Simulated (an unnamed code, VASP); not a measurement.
# Mo (110): VASP beside the unnamed code

One calculation is typed for both programs; each brings its own data sets. How far apart do they land? Valence electrons are named where the data sets of a main pair hold unlike numbers.

Calculated with the unnamed code; plane waves, with VASP 6.6.1 beside it; PBEsol, LDA and PBEsol, spin-orbit coupling.

In doubt: too few empty bands were carried (step 3), so the values of those runs are not to be relied on.

**1. Set-up**

The cell holds 7 atoms: 7 Mo. Cell: a = 2.728 Å, b = 2.728 Å, c = 31.364 Å, α = 90.0°, β = 90.0°, γ = 70.5°. Vacuum lies along c.

**2. VASP: single point, PBEsol**

With cell and atoms fixed, the geometry can't cause a difference; cores, projectors, grids and the points listed under the comparison can.

Lines of VASP's logs that name or quote its potential files are left out.

File INCAR:

```
SYSTEM = Mo
PREC = Normal
ENCUT = 350
EDIFF = 1E-06
NELM = 120
ISMEAR = 1
SIGMA = 0.4
LREAL = .FALSE.
ALGO = Normal
GGA = PS
NBANDS = 28
LORBIT = 11
LWAVE = .FALSE.
LCHARG = .FALSE.
KPAR = 4
IDIPOL = 3
LDIPOL = .TRUE.
DIPOL = 0.5 0.5 0.5
LVHAR = .TRUE.
LVACPOTAV = .TRUE.
```

File POSCAR:

```
Mo
1.0
    2.2273863607     -1.5750000000      0.0000000000
    2.2273863607      1.5750000000      0.0000000000
    0.0000000000      0.0000000000     31.3643181644
Mo
7
Direct
    0.0000000000      0.0000000000      0.2869502838
    0.5000000000      0.5000000000      0.3579668559
    0.0000000000      0.0000000000      0.4289834279
    0.5000000000      0.5000000000      0.5000000000
    0.0000000000      0.0000000000      0.5710165721
    0.5000000000      0.5000000000      0.6420331441
    0.0000000000      0.0000000000      0.7130497162
```

File KPOINTS:

```
Automatic mesh
0
Gamma
10 10 1
0 0 0
```

PAW data sets: Mo (PBE family, release 64).

Started as:

```bash
> mpirun -np 4 vasp_std
```

Numbers of over 12 decimals in the logs are rounded to 6 here.

What it wrote:

```text
[banner, memory and clock lines left out]
running    4 mpi-ranks, on    1 nodes
 distrk:  each k-point on    1 cores,    4 groups
 distr:  one band on    1 cores,    1 groups

 POSCAR found type information on POSCAR Mo
 POSCAR found :  1 types and       7 ions
|                                                                             |
|               ----> ADVICE to this user running VASP <----                  |
|                                                                             |
|     You enforced a specific xc type in the INCAR file but a different       |
|     [... a line on the potential file left out ...]
|     I HOPE YOU KNOW WHAT YOU ARE DOING!                                     |
|                                                                             |

 LDA part: xc-table for (Slater+PW92), standard interpolation
 POSCAR, INCAR and KPOINTS ok, starting setup
 FFT: planning ... GRIDC
 FFT: planning ... GRID_SOFT
 FFT: planning ... GRID
 WAVECAR not read
 entering main loop
       N       E                     dE             d eps       ncg     rms          rms(c)
DAV:   1     0.156008288176E+03    0.15601E+03   -0.13901E+04  1744   0.900E+02
DAV:   2    -0.660648351805E+02   -0.22207E+03   -0.21136E+03  2312   0.230E+02
DAV:   3    -0.849216398358E+02   -0.18857E+02   -0.18116E+02  2508   0.592E+01
[... 8 lines left out ...]
DAV:  12    -0.800575695407E+02    0.12454E-01   -0.52365E-01  2880   0.236E+00    0.553E+00
DAV:  13    -0.800428959612E+02    0.14674E-01   -0.71242E-02  2768   0.697E-01    0.540E+00
DAV:  14    -0.798238265742E+02    0.21907E+00   -0.43529E-01  2540   0.299E+00    0.380E+00
[...]
DAV:  58    -0.796369670710E+02   -0.14130E-05   -0.14169E-05   988   0.632E-04    0.233E-03
DAV:  59    -0.796369691657E+02   -0.20947E-05   -0.21192E-05   988   0.759E-04    0.222E-03
DAV:  60    -0.796369709550E+02   -0.17893E-05   -0.18166E-05   976   0.818E-04    0.208E-03
DAV:  61    -0.796369724966E+02   -0.15415E-05   -0.15732E-05   976   0.864E-04    0.191E-03
DAV:  62    -0.796369738985E+02   -0.14019E-05   -0.14130E-05   976   0.750E-04    0.183E-03
DAV:  63    -0.796369750818E+02   -0.11833E-05   -0.12040E-05   972   0.698E-04    0.170E-03
DAV:  64    -0.796369761562E+02   -0.10744E-05   -0.10946E-05   996   0.755E-04    0.143E-03
DAV:  65    -0.796369770971E+02   -0.94087E-06   -0.94253E-06   960   0.571E-04
|                                                                             |
|           W    W    AA    RRRRR   N    N  II  N    N   GGGG   !!!           |
|           W    W   A  A   R    R  NN   N  II  NN   N  G    G  !!!           |
|           W    W  A    A  R    R  N N  N  II  N N  N  G       !!!           |
|           W WW W  AAAAAA  RRRRR   N  N N  II  N  N N  G  GGG   !            |
|           WW  WW  A    A  R   R   N   NN  II  N   NN  G    G                |
|           W    W  A    A  R    R  N    N  II  N    N   GGGG   !!!           |
|                                                                             |
|     Did not find any points to average over, which means that no vacuum     |
|     field-free region was found. Please increase the size of  your cell     |
|     in the dimension of the dipole correction to obtain accurate            |
|     workfunction values.                                                    |
|                                                                             |

|                                                                             |
|           W    W    AA    RRRRR   N    N  II  N    N   GGGG   !!!           |
|           W    W   A  A   R    R  NN   N  II  NN   N  G    G  !!!           |
|           W    W  A    A  R    R  N N  N  II  N N  N  G       !!!           |
|           W WW W  AAAAAA  RRRRR   N  N N  II  N  N N  G  GGG   !            |
|           WW  WW  A    A  R   R   N   NN  II  N   NN  G    G                |
|           W    W  A    A  R    R  N    N  II  N    N   GGGG   !!!           |
|                                                                             |
|     Your highest band is occupied at some k-points! Unless you are          |
|     performing a calculation for an insulator or semiconductor, without     |
|     unoccupied bands, you have included TOO FEW BANDS!! Please increase     |
|     the parameter NBANDS in file INCAR to ensure that the highest band      |
|     is unoccupied at all k-points. It is always recommended to include      |
|     a few unoccupied bands to accelerate the convergence of                 |
|     molecular-dynamics runs (even for insulators or semiconductors),        |
|     since the presence of unoccupied bands improves wavefunction            |
|     prediction and helps to suppress 'band-crossings'.                      |
|                                                                             |

   1 F= -.79636977E+02 E0= -.79638682E+02  d E =0.511490E-02
```

Hardware: 4 MPI ranks of AMD EPYC 7R43 (Zen 3), shared host.

Parts of OUTCAR (step 2):

```text
ion  position               nearest neighbor table
   1  0.000  0.000  0.287-   2 2.73   2 2.73   2 3.15   2 3.15
   2  0.500  0.500  0.358-   3 2.73   3 2.73   1 2.73   1 2.73   3 3.15   3 3.15   1 3.15   1 3.15

  LATTYP: Found a base centered orthorhombic cell.
 ALAT       =     3.1500000000
 B/A-ratio  =     1.4142135623
 C/A-ratio  =     9.9569264014

 Subroutine GETGRP returns: Found  8 space group operations
 (whereof  8 operations were pure point group operations)

The static configuration has the point symmetry D_2h.

 Found     31 irreducible k-points:

   k-points           NKPTS =     31   k-points in BZ     NKDIM =     31   number of bands    NBANDS=     28

   dimension x,y,z NGX =    12 NGY =   12 NGZ =  144
   dimension x,y,z NGXF=    24 NGYF=   24 NGZF=  288

   ENCUT  =  350.0 eV  25.72 Ry    5.07 a.u.   4.16  4.16 47.84*2*pi/ulx,y,z

   NELECT =      42.0000    total number of electrons

 k-points in reciprocal lattice and weights: Automatic mesh
   0.00000000  0.00000000  0.00000000       0.010
   0.10000000  0.00000000  0.00000000       0.040
   0.20000000  0.00000000  0.00000000       0.040
   0.30000000  0.00000000  0.00000000       0.040
   0.40000000 -0.00000000  0.00000000       0.040
   0.50000000  0.00000000  0.00000000       0.020
   0.10000000  0.10000000  0.00000000       0.020
   0.20000000  0.10000000  0.00000000       0.040
   0.30000000  0.10000000  0.00000000       0.040
[...]
-0.40000000  0.40000000  0.00000000       0.020
   0.50000000  0.50000000  0.00000000       0.010

 dipolmoment           0.000000      0.000000     -0.000000 electrons x Angstroem

 average (electrostatic) potential at core
       1 -42.2245       2 -42.4466       3 -42.3908       4 -42.4126       5 -42.3908
       6 -42.4466       7 -42.2245

 E-fermi :   0.9961

 k-point     1 :       0.0000    0.0000    0.0000
  band No.  band energies     occupation
    ...
     18      -0.4260      2.00001
     19      -0.2463      2.00010
     20      -0.0877      2.00086
     21       0.2997      2.03361
     22       0.7944      1.74487
     23       1.1648      0.35175
     24       1.6549     -0.04183
     25       2.0438     -0.00134
     26       2.0831     -0.00083
     27       2.2226     -0.00013
    ...

 k-point     2 :       0.1000    0.0000    0.0000
  band No.  band energies     occupation
    ...
     19      -0.1486      2.00040
     20      -0.0286      2.00175
     21       0.3256      2.03919
     22       0.5977      2.04943
     23       1.0481      0.78209
     24       1.2854      0.06453
     25       1.5829     -0.05820
     26       1.8451     -0.01055
     27       1.8952     -0.00663
     28       2.1061     -0.00062

 k-point     3 :       0.2000    0.0000    0.0000
  band No.  band energies     occupation
    ...
     19      -0.4732      2.00000
     20      -0.0762      2.00099
     21       0.0043      2.00254
     22       0.8430      1.59807
     23       0.9339      1.25981
     24       1.4388     -0.06591
     25       1.8429     -0.01076
     26       1.8673     -0.00863
     27       1.9197     -0.00521
     28       2.0637     -0.00105

  Total      -10.2581642     -9.7508906     -7.5470490     -0.0000000      0.0000000      0.0000000
  in kB      -74.6858395    -70.9925713    -54.9472284     -0.0000000      0.0000000      0.0000000
  external PRESSURE =     -66.8752131 kB  Pullay stress =       0.0000000 kB

  energy-cutoff  :      350.00
  volume of cell :      220.06
      direct lattice vectors                 reciprocal lattice vectors
     2.227386361 -1.575000000  0.000000000     0.224478343 -0.317460317  0.000000000
     2.227386361  1.575000000  0.000000000     0.224478343  0.317460317  0.000000000
     0.000000000  0.000000000 31.364318164     0.000000000  0.000000000  0.031883365

 POSITION                                       TOTAL-FORCE (eV/Angst)
 -----------------------------------------------------------------------------------
      0.00000      0.00000      9.00000        -0.000000     -0.000000      0.985146
      2.22739      0.00000     11.22739        -0.000000     -0.000000     -0.655347
      0.00000      0.00000     13.45477         0.000000     -0.000000     -0.014447
      2.22739      0.00000     15.68216         0.000000      0.000000      0.000000
      0.00000      0.00000     17.90955         0.000000     -0.000000      0.014447
      2.22739      0.00000     20.13693        -0.000000     -0.000000      0.655347
      0.00000      0.00000     22.36432         0.000000     -0.000000     -0.985146
 -----------------------------------------------------------------------------------
    total drift:                                0.000000     -0.000000     -0.000000

  FREE ENERGIE OF THE ION-ELECTRON SYSTEM (eV)
  ---------------------------------------------------
  free  energy   TOTEN  =       -79.6369770971 eV

  energy  without entropy=      -79.6420919949  energy(sigma->0) =      -79.63868206

 vacuum level on the upper side and lower side of the slab         5.798         5.798

 total charge
# of ion       s       p       d       tot
------------------------------------------
    1        0.495   0.396   4.245   5.136
    2        0.516   0.554   4.309   5.378
    3        0.517   0.560   4.313   5.390
    4        0.518   0.567   4.299   5.384
    5        0.517   0.560   4.313   5.390
    6        0.516   0.554   4.309   5.378
    7        0.495   0.396   4.245   5.136
--------------------------------------------------
tot          3.573   3.586  30.033  37.192

[... 3 further parts left out ...]
```

The PAW data sets were made with PBE, which is usual practice but a small mismatch for other functionals. The data set Mo keeps the semicore shell frozen, which is cheaper and a little less accurate.

**3. The unnamed code: single point, PBEsol**

The unnamed code runs on its default PAW (the set named soft_2) files.

The same cell, functional, mesh and smearing now go to the unnamed code, which takes its cutoff from its data sets.

File input.yaml:

```yaml
crystal:
  lattice:
    - [2.2273863607, -1.575, 0.0]
    - [2.2273863607, 1.575, 0.0]
    - [0.0, 0.0, 31.3643181644]
  atoms:
    - { symbol: Mo, position: [0.0, 0.0, 0.2869502838] }
    - { symbol: Mo, position: [0.5, 0.5, 0.3579668559] }
    - { symbol: Mo, position: [0.0, 0.0, 0.4289834279] }
    - { symbol: Mo, position: [0.5, 0.5, 0.5] }
    - { symbol: Mo, position: [0.0, 0.0, 0.5710165721] }
    - { symbol: Mo, position: [0.5, 0.5, 0.6420331441] }
    - { symbol: Mo, position: [0.0, 0.0, 0.7130497162] }
hamiltonian:
  xc: pbesol
  pseudopotentials: { kind: paw }
kpoints:
  mp_grid: { grid: [10, 10, 1] }
scf:
  occupations: { method: methfessel_paxton, width: 0.4 }
  n_extra_bands: 5
efield:
  axis: 3
  dipole_correction: true
  ramp_width: 0.04
output:
  forces: true
  eigenvalues: true
```

Started as:

```bash
> dft run input.yaml --threads 4 --pin off --max-ram 9216MiB --backend cpu --events-out ev --progress --plain --runs-dir out
```

What it wrote:

```text
scf.n_extra_bands = 5 over 49 filled bands (N_el = 98.0): the run solves 54 bands
Engine: dft, aarch64-unknown-linux-gnu
Pseudopotentials: kind: paw
Pseudopotential: Mo, paw, valence charge 14, recommended cutoff 420 eV (normal), Mo.paw
Functional definition: PBEsol
[... 15 lines left out ...]
efield: sawtooth ramp at fractional position 0.9800 (placed from the atoms, in the widest stretch of the axis that holds none; the zero of the levels goes with the place), width 0.0400; the density the first Hamiltonian is built on has a dipole p = 0.000 e·Å; the dipole correction subtracts the counter field D = 5.29e-14 V/Å, which shifts the + side's vacuum level by -0.00 eV against the − side's; the planar-averaged density in the ramp window peaks in size at 1.5e-5 e/Å³
preconditioner: auto → LDOS  [metal: Δε(μ)=0.023 eV  Ē_g=3.618 eV  σ=0.400 eV  W_gap=0.05  n_scr=22 (ndim 8)  ℏωp=16.2 eV  f_vac=0.453  D(μ)=5.67/eV (n_scr^D=20)  β→1.0]
SCF iter   2: F=—  HF=-34279.390059 eV  |F-HF|=—  |Δ(HF+E_count)|=   7.24e-3  S|Δr|=    0.00e0  Δρ=2.84e-3  dr2=4.02e-2  ethr=1.06e-4  p=-0.000 e·Å  D=-8.38e-6 V/Å  ΔV_dip=0.00 eV  dr2_dipole=4.22e-9  V_vac-E_F(+/−)=4.80/4.80 eV  ⟨swp⟩=2.6  Hψ=3728  notcnv=0
SCF iter   3: F=—  HF=-34279.383427 eV  |F-HF|=—  |Δ(HF+E_count)|=   6.63e-3  S|Δr|=    0.00e0  Δρ=5.15e-4  dr2=1.53e-3  ethr=4.10e-5  p=-0.000 e·Å  D=-7.00e-6 V/Å  ΔV_dip=0.00 eV  dr2_dipole=4.34e-8  V_vac-E_F(+/−)=4.81/4.81 eV  ⟨swp⟩=2.8  Hψ=3184  notcnv=0
SCF iter   4: F=—  HF=-34279.383282 eV  |F-HF|=—  |Δ(HF+E_count)|=   1.45e-4  S|Δr|=    0.00e0  Δρ=1.70e-4  dr2=1.52e-4  ethr=1.57e-6  p=-0.000 e·Å  D=-3.38e-6 V/Å  ΔV_dip=0.00 eV  dr2_dipole=3.37e-9  V_vac-E_F(+/−)=4.80/4.79 eV  ⟨swp⟩=3.1  Hψ=3309  notcnv=0
SCF iter   5: F=—  HF=-34279.383271 eV  |F-HF|=—  |Δ(HF+E_count)|=   1.14e-5  S|Δr|=    0.00e0  Δρ=4.61e-5  dr2=1.36e-5  ethr=1.55e-7  p=-0.000 e·Å  D=-1.46e-6 V/Å  ΔV_dip=0.00 eV  dr2_dipole=4.22e-11  V_vac-E_F(+/−)=4.79/4.79 eV  ⟨swp⟩=3.0  Hψ=3314  notcnv=0
SCF iter   6: F=—  HF=-34279.383625 eV  |F-HF|=—  |Δ(HF+E_count)|=   3.54e-4  S|Δr|=    0.00e0  Δρ=1.96e-5  dr2=1.99e-6  ethr=1.38e-8  p=-0.000 e·Å  D=-5.58e-7 V/Å  ΔV_dip=0.00 eV  dr2_dipole=7.14e-11  V_vac-E_F(+/−)=4.78/4.78 eV  ⟨swp⟩=2.8  Hψ=3006  notcnv=0
SCF iter   7: F=—  HF=-34279.383626 eV  |F-HF|=—  |Δ(HF+E_count)|=   7.27e-7  S|Δr|=    0.00e0  Δρ=5.54e-6  dr2=2.84e-7  ethr=2.03e-9  p=-0.000 e·Å  D=-2.17e-7 V/Å  ΔV_dip=0.00 eV  dr2_dipole=2.08e-11  V_vac-E_F(+/−)=4.78/4.78 eV  ⟨swp⟩=3.0  Hψ=2925  notcnv=0
SCF iter   8: F=-34279.383626 eV  HF=-34279.383626 eV  |F-HF|=2.04e-8  |Δ(HF+E_count)|=   1.68e-7  S|Δr|=    0.00e0  Δρ=3.16e-6  dr2=5.50e-8  ethr=1.02e-10  p=-0.000 e·Å  D=-5.99e-8 V/Å  ΔV_dip=0.00 eV  dr2_dipole=5.28e-13  V_vac-E_F(+/−)=4.78/4.78 eV  ⟨swp⟩=8.5  Hψ=7501  notcnv=0
WARN: the bands leave out some 7.459e-2 electrons a cell, over the threshold 1e-3 (by scf.eigensolver.empty_state_threshold): the first level above them, at 8.1564 eV, would hold 8.008e-1 of 2 at k-index 15, k = (0.2000, 0.2000, 0.0000) — raise scf.n_extra_bands (try 60 bands in all)
SCF 1 converged in 8 iterations: F = -34279.383626 eV  dr2 = 5.50e-8
  greatest PAW one-centre occupation: 0.999 electrons in one spin orbital (limit 2), on the Mo atom at site 6 (counted from 0), in its partial waves of l = 0
SCF converged after 8 iterations
Stability not checked: this state was not tested for a lower state beside it, because cold or Methfessel-Paxton smearing, or corrected tetrahedra, fill the levels in a way that the test cannot read (fill_not_monotonic; see scf.lower_state_search)
Free energy (F): -34279.383626 eV
Harris-Foulkes:  -34279.383626 eV  (|F-HF|=2.04e-8)
Internal energy: -34279.385186 eV  (E = F + TS)
E sigma→0 (E₀):  -34279.384016 eV
Entropy (-TS):   0.001561 eV (0.223 meV/atom)
Fermi energy:    8.108971 eV
Dipole field:    D = -0.000001 V/Å  (p = -0.000001 e·Å, saw-weighted, corrected)
Work function:   Φ+ = 4.7798 eV   Φ− = 4.7797 eV
Levels:          The Fermi level and band energies are counted from a zero that moves with the ramp; work functions are not
--- Per-component energies (eV) ---
  E_band       = -1649.018025
  E_kinetic    = 3078.124100
  E_local      = -171281.128713  (includes V_loc(G=0)·N_el)
  E_nonlocal   = 1013.357225
  E_hartree    = 84074.641024
  E_xc         = -1271.996274
  E_vxc        = -1592.866791  (∫ρ·V_xc dr)
  E_paw        = -22006.482017  (= ΣΔE_a)
  E_vpaw       = -1015.769003  (= ΣTr[D̂ρ^β])
  E_aug_tail   = 0.000267  (compensation charges beyond the density's cutoff)
  E_efield     = 0.000000  (sawtooth field / dipole correction)
  E_vefield    = 0.000000  (∫n·V_field dr)
  E_ewald      = 72112.634106
  E_core_change = 1.465095  (= ΣΔE_core)
  E_smearing   = 0.001561  (= −TS)
  E_closure    = 0.000000  (closes the sum)
  Σ components = -34279.383626   (vs F -34279.383626, Δ=0.00e0)
--- Forces (eV/Å), atoms counted from 1 ---
  atom   1  Mo     0.00000000     0.00000000     0.88003151
  atom   2  Mo     0.00000000    -0.00000000    -0.63834400
  atom   3  Mo     0.00000000    -0.00000000    -0.03630758
  atom   4  Mo     0.00000000    -0.00000000    -0.00000046
  atom   5  Mo     0.00000000     0.00000000     0.03630791
  atom   6  Mo     0.00000000     0.00000000     0.63834434
  atom   7  Mo     0.00000000    -0.00000000    -0.88003105
  max |Σ_I F_I| component: 6.74e-7 eV/Å
--- Band table (eV; the first three rows and the last of 31) ---
  k-point 0: bands = [... 45 lower, 6.7043, 6.8846, 7.0299, 7.4236, 7.9039, 8.2821, 8.7602, 9.1779, ... 1 higher]
  k-point 1: bands = [... 45 lower, 6.6253, 6.9774, 7.0959, 7.4422, 7.7209, 8.1583, 8.4126, 8.6968, ... 1 higher]
  k-point 2: bands = [... 45 lower, 6.4180, 6.6500, 7.0429, 7.1357, 7.9577, 8.0453, 8.5515, 8.9656, ... 1 higher]
  k-point 30: bands = [... 45 lower, 8.4541, 8.5307, 8.9415, 9.0144, 9.1954, 9.3726, 9.5757, 10.3640, ... 1 higher]
```

Run time: 11 s. Hardware: 4 threads of Arm Neoverse V1, shared host; peak memory 0.72 GiB.

**A check: too few bands and LASPH was left off**

The log of VASP's single point in step 2 has this warning:

```text
|     Your highest band is occupied at some k-points! Unless you are          |
|     performing a calculation for an insulator or semiconductor, without     |
|     unoccupied bands, you have included TOO FEW BANDS!! Please increase     |
|     the parameter NBANDS in file INCAR to ensure that the highest band      |
|     is unoccupied at all k-points. It is always recommended to include      |
|     a few unoccupied bands to accelerate the convergence of                 |
|     molecular-dynamics runs (even for insulators or semiconductors),        |
|     since the presence of unoccupied bands improves wavefunction            |
|     prediction and helps to suppress 'band-crossings'.                      |
```

With 28 bands, the top one's occupation isn't zero at some k points. With no empty band above it, the run can't tell whether further states should be occupied. If they should, the Fermi level and all that follows from it are off.

The input of the same run doesn't set LASPH, which is off by default. Inside the PAW spheres, exchange and correlation then miss part of what the density's non-spherical shape contributes. That usually matters most for d and f shells, such as those of Mo, and VASP doesn't warn of it.

The log of the same run has this warning:

```text
|     Did not find any points to average over, which means that no vacuum     |
|     field-free region was found. Please increase the size of  your cell     |
|     in the dimension of the dipole correction to obtain accurate            |
|     workfunction values.                                                    |
```

Levels are measured from the potential in the vacuum, so it has to be flat there. Widening the vacuum shows whether it was wide enough.

The rerun has more bands, turns LASPH on and has 16 Å more vacuum, with the slab unchanged. Changes to INCAR:

```diff
-NBANDS = 28
+NBANDS = 48
+LASPH = .TRUE.
```

Started by `mpirun -np 4 vasp_std`, it ends with:

```text
DAV:  30    -0.796471263048E+02   -0.42674E-05   -0.40528E-07  2328   0.236E-03    0.205E-03
DAV:  31    -0.796471284329E+02   -0.21280E-05   -0.49409E-08  2200   0.861E-04    0.118E-03
DAV:  32    -0.796471292109E+02   -0.77800E-06   -0.40703E-08  2008   0.695E-04
```

Before and after:

| run | bands | LASPH | cell height (Å) | work function, upper face (eV) |
| --- | --- | --- | --- | --- |
| first run | 28 | off | 31.4 | 4.802 |
| the same again | 28 | off | 31.4 | 4.802 |
| test | 40 | on | 39.4 | 4.802 |
| rerun | 48 | on | 47.4 | 4.804 |

The last two rows agree within 0.002 eV, so these results are converged in these settings to about that. The warning on the bands is gone from the rerun's log. The rerun's log still has the warning on the vacuum. The first run was on 4 MPI ranks of AMD EPYC 7R43 (Zen 3), shared host. The new runs used another build of VASP 6.6.1, on 4 MPI ranks of AMD EPYC (Zen 5) in a virtual machine, shared host.

The work function at the upper face goes from 4.802 to 4.804 eV (0.0 %). The other numbers above are still those of the first settings.

[end of part 1 of 2]

[Lines on the potential files, build, host, timing and source positions are cut from VASP's logs without a mark.]

[Logs are printed without paths, hosts, clocks, repeated set-up lines and the standing remarks that a program may print on its own settings, such as how far it seeks lower states.]

[Hosts, paths, dates, database ids (printed as entryN), source tags and the programs' standing remarks are cut or masked in the printed files.]

[VASP runs that did not converge can be left out without a line of their own.]
